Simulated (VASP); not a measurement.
Set up this calculation in VASP 6.6.1, as the native input.

```
Task                   : single point
Functional             : PBE
Potentials or basis    : VASP PAW PBE potentials, release 64 (Y_sv, Mg_sv, C, N)
Cutoff                 : 600 eV
k mesh                 : 6 × 6 × 6
Occupations            : gaussian, width 0.1 eV
Spin                   : no spin polarisation
Dipole correction      : no
Further INCAR settings : ALGO = Normal; EDIFF = 1e-06; NBANDS = 40
```

The structure of YMgC4N4 lies in POSCAR:

```
YMgC4N4
1.0
    6.4902540550      0.0000000000      0.0000000000
    0.0000000000      6.4902540550      0.0000000000
    0.0000000000      0.0000000000      6.4902540550
Y Mg C N
1 1 4 4
Direct
    0.5000000000      0.5000000000      0.5000000000
    0.0000000000      0.0000000000      0.0000000000
    0.1933891552      0.1933891552      0.1933891552
    0.1933891552      0.8066108448      0.8066108448
    0.8066108448      0.1933891552      0.8066108448
    0.8066108448      0.8066108448      0.1933891552
    0.2981771849      0.2981771849      0.2981771849
    0.2981771849      0.7018228151      0.7018228151
    0.7018228151      0.2981771849      0.7018228151
    0.7018228151      0.7018228151      0.2981771849
```

One way to write it, as run:

INCAR

```
SYSTEM = YMgC4N4
ALGO = Normal
EDIFF = 1E-6
ENCUT = 600
GGA = PE
GGA_COMPAT = .FALSE.
ISIF = 2
ISMEAR = 0
LASPH = .TRUE.
LCHARG = .FALSE.
LREAL = .FALSE.
LWAVE = .FALSE.
NBANDS = 40
NELM = 120
PREC = Accurate
SIGMA = 0.1
```

KPOINTS

```
k-points
0
G
  6 6 6
  0 0 0
```

Potentials or basis: VASP PAW PBE potentials, release 64 (Y_sv, Mg_sv, C, N).

Run with:

```console
$ cat potpaw_PBE.64/Y_sv/POTCAR potpaw_PBE.64/Mg_sv/POTCAR potpaw_PBE.64/C/POTCAR potpaw_PBE.64/N/POTCAR > POTCAR
$ mpirun -np 1 vasp_std > vasp.out
```

It gave:

```json
{
  "Pressure": "0.2 GPa",
  "Largest force": "0.347 eV/Å",
  "Band gap on the k mesh": "zero (an odd number of electrons rules out a gap without spin polarisation)"
}
```

Caveat: the cutoff is under 1.25 times the usual one of these potentials, so pressure, stress and relaxed cells hold a basis-set (Pulay) error.

Run time: 5.5 min on 1 thread of AMD EPYC 7R43 64-Core Processor (Zen 3) (shared host), peak memory 0.55 GiB.

A closer look at the VASP input:

There is a fault in the input of the VASP run above. ENCUT = 600 eV leaves little margin over the default cutoff (ENMAX) of the Mg_sv potential. An incomplete basis shows most in the stress, where it acts as a false pressure (Pulay stress), and so also in a relaxed cell. The usual choice for stresses is about 1.3 times the largest ENMAX.

The run was repeated with this line in the INCAR, all else as before:

```
ENCUT = 650
```

|  | first run | second run |
| --- | --- | --- |
| pressure (GPa) | 0.18 | 0.14 |
| largest force on an atom (eV/Å) | 0.347 | 0.344 |

Here the changes are small in absolute terms, which could only be known by checking.

Both runs used VASP 6.6.1, the later one in a build with local bug fixes that don't change this comparison. The second took 7.3 min on one core of an Intel Xeon Platinum 8375C, on a shared host.
